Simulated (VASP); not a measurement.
Crystal: Cr.

```
CELL_PARAMETERS angstrom
2.48834 -1.64460 0.00000
2.48834 1.64460 0.00000
0.00000 0.00000 6.70874
ATOMIC_POSITIONS crystal
Cr 0.85000 0.15000 0.11700
Cr 0.65000 0.35000 0.61700
Cr 0.15000 0.85000 0.88300
Cr 0.35000 0.65000 0.38300
```

```yaml
Program: VASP 6.6.1
Task: relaxation of cell and atoms
Functional: PBEsol
Potentials_or_basis: VASP PAW PBE potentials, release 64 (Cr_pv)
Cutoff: 600 eV
k_mesh: 6 × 6 × 4
Occupations: gaussian, width 0.1 eV
Spin: no spin polarisation
```

At the start: pressure -11.7 GPa; volume 13.73 Å³/atom.

Question: Where does the relaxation end?

Answer: Over 16 steps the energy falls by 1043.3 meV/atom and the volume is 11.11 Å³/atom (-19.1 %); space group Cmce (No. 64, to 0.1 Å) before, Im-3m (No. 229, to 0.1 Å).

Step by step:
```tsv
step	energy change (eV)	largest force (eV/Å)	pressure (GPa)	volume (Å³)
1	0.0000	2.1752	-11.72	54.91
2	-2.5431	1.1107	-2.83	46.77
3	-2.7317	1.2800	8.89	44.52
4	-3.7932	0.7636	-6.23	45.83
5	-3.9038	0.5391	-8.68	46.10
6	-3.8382	0.3591	19.14	42.00
7	-4.0536	0.3726	2.15	44.16
8	-4.1315	0.2871	-1.20	44.59
9	-4.1325	0.2911	-1.41	44.63
10	-4.1533	0.1920	1.90	44.10
11	-4.1533	0.1940	1.86	44.12
12	-4.1632	0.1200	-1.80	44.67
13	-4.1633	0.1212	-1.54	44.63
14	-4.1726	0.0775	0.09	44.36
15	-4.1728	0.0767	0.29	44.32
16	-4.1733	0.0172	-0.32	44.42
```

Final structure:
```cif
data_structure
_symmetry_space_group_name_H-M 'P 1'
_symmetry_Int_Tables_number 1
_cell_length_a 2.4254
_cell_length_b 2.4254
_cell_length_c 8.0021
_cell_angle_alpha 90.000
_cell_angle_beta 90.000
_cell_angle_gamma 70.675
_cell_volume 44.42
loop_
_atom_site_label
_atom_site_type_symbol
_atom_site_fract_x
_atom_site_fract_y
_atom_site_fract_z
_atom_site_occupancy
Cr1 Cr 0.75023 0.24977 0.12492 1
Cr2 Cr 0.74977 0.25023 0.62492 1
Cr3 Cr 0.24977 0.75023 0.87508 1
Cr4 Cr 0.25023 0.74977 0.37508 1
```

Caveat: the k points lie up to 0.46 Å⁻¹ apart in the final cell; the volume moved by over 15 % at a fixed basis, so the end points are rough; the highest band isn't always empty, so the run may have too few bands; the PAW data sets were made with another functional, which shifts forces and pressure a little; the run has no spin polarisation.

Timing: a run of the PBEsol cell relaxation behind this (4 atoms in its input) took 5.2 min (wall time) on one MPI rank of Intel Xeon 6975P-C (Granite Rapids). Launch command: `mpirun -np 1 vasp_std > vasp.out`. The host was shared with other jobs, which can slow a run.

Checking the settings:

The output of the VASP run above holds a warning:

```
Your highest band is occupied at some k-points! Unless you are
performing a calculation for an insulator or semiconductor, without
unoccupied bands, you have included TOO FEW BANDS!! Please increase
the parameter NBANDS in file INCAR to ensure that the highest band
is unoccupied at all k-points. It is always recommended to include
a few unoccupied bands to accelerate the convergence of
molecular-dynamics runs (even for insulators or semiconductors),
since the presence of unoccupied bands improves wavefunction
prediction and helps to suppress 'band-crossings'.
```

With 28 bands the highest one wasn't always empty. A run without an empty band can't tell whether further states should be occupied, and if they should, its results are off.

So the calculation was run again with this line in the INCAR, and nothing else changed:

```
NBANDS = 40
```

The warning no longer appears.

|  | first run | second run |
| --- | --- | --- |
| relaxed volume per atom (Å³) | 11.11 | 11.09 |
| relaxed length of the first cell vector (Å) | 2.425 | 2.424 |
| relaxed length of the third cell vector (Å) | 8.002 | 7.999 |

Here the values hardly move, which could only be known by checking.

Both runs used VASP 6.6.1, the later one in a build with local bug fixes. The second took 7.4 min on one core of an Intel Xeon 6975P-C, on a shared host.
